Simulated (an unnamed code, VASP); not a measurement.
# What PBE and G₀W₀+BSE@PBE cost for CuCl

The system is a crystal of composition CuCl. A run at the G₀W₀+BSE@PBE level (2 atoms, 4×4×4 k mesh) finished in 3.9 min in VASP, with 1 MPI rank on an Intel Xeon Platinum 8488C (Sapphire Rapids).

Cell: 2 atoms, space group R3m, edges of 3.784 Å, angles of 60.9°, 19.53 Å³ per atom. Single points, computed with VASP 6.6.1. Settings: no spin polarisation.

| Method | Basis | k mesh | Gap (eV) | Lowest direct exciton (eV) | Pressure (GPa) | Largest force (eV/Å) | Correlation energy (eV/atom) | Wall time | Hardware | Notes |
| --- | --- | --- | --- | --- | --- | --- | --- | --- | --- | --- |
| PBE | PAW (Cl_GW, Cu_GW), 450 eV | 6×6×6 | 0.54 | – | 1.0 | 0.049 | – | 10 s | 1 MPI rank, Intel Xeon 6975P-C (Granite Rapids) | also forces, stress and fields on a grid |
| HSE06 | PAW (Cl, Cu), 520 eV | 5×5×5 | 2.32 | – | 1.4 | 0.068 | – | 27 min | 1 MPI rank, AMD EPYC 7R13 (Zen 3) | also forces and stress |
| PBE0 | PAW (Cl, Cu), 520 eV | 4×4×4 | 3.08 | – | 1.3 | 0.066 | – | 12 min | 1 MPI rank, Intel Xeon Platinum 8375C (Ice Lake) | also forces and stress |
| RPA@PBE | PAW (Cl_GW, Cu_GW), 350 eV | 5×5×5 | – | – | – | – | −12.232 | 50 min | 1 MPI rank, Intel Xeon 6975P-C (Granite Rapids) | response to 250 eV, extrapolated; PRECFOCK = Fast |
| G₀W₀@PBE | PAW (Cl_GW, Cu_GW), 450 eV | 6×6×6 | 1.86 | – | – | – | – | 14 min | 1 MPI rank, Intel Xeon 6975P-C (Granite Rapids) | 140 bands; screening to 100 eV; PRECFOCK = Fast |
| G₀W₀@r²SCAN | PAW (Cl_GW, Cu_GW), 500 eV | 4×4×4 | 1.93 | – | – | – | – | 2.1 min | 1 MPI rank, Intel Xeon 6975P-C (Granite Rapids) | 97 bands; screening to 100 eV; PRECFOCK = Fast |
| evGW₀@PBEsol | PAW (Cl_GW, Cu_GW), 450 eV | 5×5×5 | 1.97 | – | – | – | – | 43 min | 1 MPI rank, Intel Xeon Platinum 8488C (Sapphire Rapids) | 155 bands; screening to 200 eV; 4 iterations; PRECFOCK = Fast |
| G₀W₀+BSE@PBE | PAW (Cl_GW, Cu_GW), 500 eV | 4×4×4 | 1.61 | 1.29 | – | – | – | 3.9 min | 1 MPI rank, Intel Xeon Platinum 8488C (Sapphire Rapids) | 171 bands; screening to 150 eV; BSE over 3 filled and 4 empty bands; PRECFOCK = Fast in GW |

No ratio to PBE is drawn for the higher levels, since the runs differ in hardware or settings. The 1.86 eV of G₀W₀@PBE is a quasiparticle gap; its starting point has 0.54 eV. The exciton of G₀W₀+BSE@PBE is to be compared with that run's direct quasiparticle gap of 1.61 eV. The times of HSE06 and PBE0 include a first step with PBE, which took 11 s and 11 s. Of the 3.9 min for G₀W₀+BSE@PBE, the GW step itself took 3.1 min and the BSE step took 8.9 s.

The cell is the same as above. Single points with forces and stress, run with the unnamed code. Settings: no spin polarisation.

| Method | Basis | k mesh | Gap (eV) | Pressure (GPa) | Largest force (eV/Å) | Hardware | Notes |
| --- | --- | --- | --- | --- | --- | --- | --- |
| PBE | all-electron LAPW | 5×5×5 | 0.54 | 1.1 | 0.045 | 1 thread, Intel Xeon at 2.7 GHz |  |
| r²SCAN | PAW, 500 eV | 8×8×8 | 0.91 | −0.9 | 0.049 | 2 threads, AMD EPYC 7R13 (Zen 3) | also bands on a path |
| HF | PAW, 420 eV | 5×5×5 | 11.05 | 12.1 | 0.112 | 1 × NVIDIA H100 + 2 threads, AMD EPYC 7R13 (Zen 3) | also bands on a path |
| B3LYP | PAW, 420 eV | 5×5×5 | 2.66 | 4.5 | 0.071 | 1 × NVIDIA H100 + 2 threads, AMD EPYC 7R13 (Zen 3) | also bands on a path |

No ratio to PBE is drawn for r²SCAN or B3LYP, since the runs differ in hardware and settings.

Starting cell: 2 atoms, space group F-43m, edges of 3.788 Å, angles of 60°, 19.22 Å³ per atom. Relaxations of cell and atoms, computed with the unnamed code. Settings: no spin polarisation.

| Method | Basis | k mesh | Relaxed volume (Å³/atom) | Gap (eV) | Hardware | Notes |
| --- | --- | --- | --- | --- | --- | --- |
| r²SCAN | PAW, 500 eV | 10×10×10 | 19.22 | 0.97 | 1 thread, AMD EPYC (Zen 3) |  |
| HSE06 | PAW, 420 eV | 6×6×6 | 20.22 | 2.35 | 4 threads, Arm Neoverse V2 | also fields on a grid |

Each step of the G₀W₀+BSE@PBE run was launched with `mpirun -np 1 vasp_std > vasp.out`.

Each time is the wall time of a single run on a host shared with other jobs, which makes it rough. Gaps are read on the k mesh, which can miss the band edges. Results belong to these settings; their convergence is not shown here.

Refining the calculation:

The output of one of the VASP runs behind these results (CuCl, GW on PBEsol, 5×5×5 mesh) holds a warning:

```
Automatic setting of frequency mesh for GW failed. Frequency mesh
properly not suitable for determining QP energies. Consider
increasing number of kpoints.
```

The frequency grid, with NOMEGA = 64 and OMEGAMAX left to VASP, is too coarse for a Kohn–Sham gap of 0.43 eV. The warning speaks of k-points, but it appears when OMEGAMAX/NOMEGA is more than about half the Kohn–Sham gap, and a denser frequency grid ends it on the same k mesh.

So the calculation was run again with these lines in the INCAR, all else as before:

```
NOMEGA = 160
OMEGAMAX = 30
```

The warning no longer appears. A third run, with NOMEGA = 256, tests whether that is enough.

|  | first run | second run | third run |
| --- | --- | --- | --- |
| quasiparticle gap (eV) | 1.97 | 1.92 | 1.85 |

The gap is not yet settled: the two finer grids differ by 0.07 eV. VASP's default broadening (CSHIFT) shrinks with the grid's spacing, so finer grids also sharpen the poles, and the three values, 1.85 to 1.97 eV, show the uncertainty from this source. The k mesh, the bands and the response cutoff are unchanged, so this says nothing about their convergence.

All runs used VASP 6.6.1, the later ones in a build with local bug fixes that don't change this comparison. The second took 66 min on one core of an Intel Xeon Platinum 8259CL, on a shared host.

One of the unnamed-code runs was launched with `dft run input.yaml --threads 1 --pin off --max-ram 3072MiB --backend cpu --events-out ev --progress --plain --runs-dir out`.
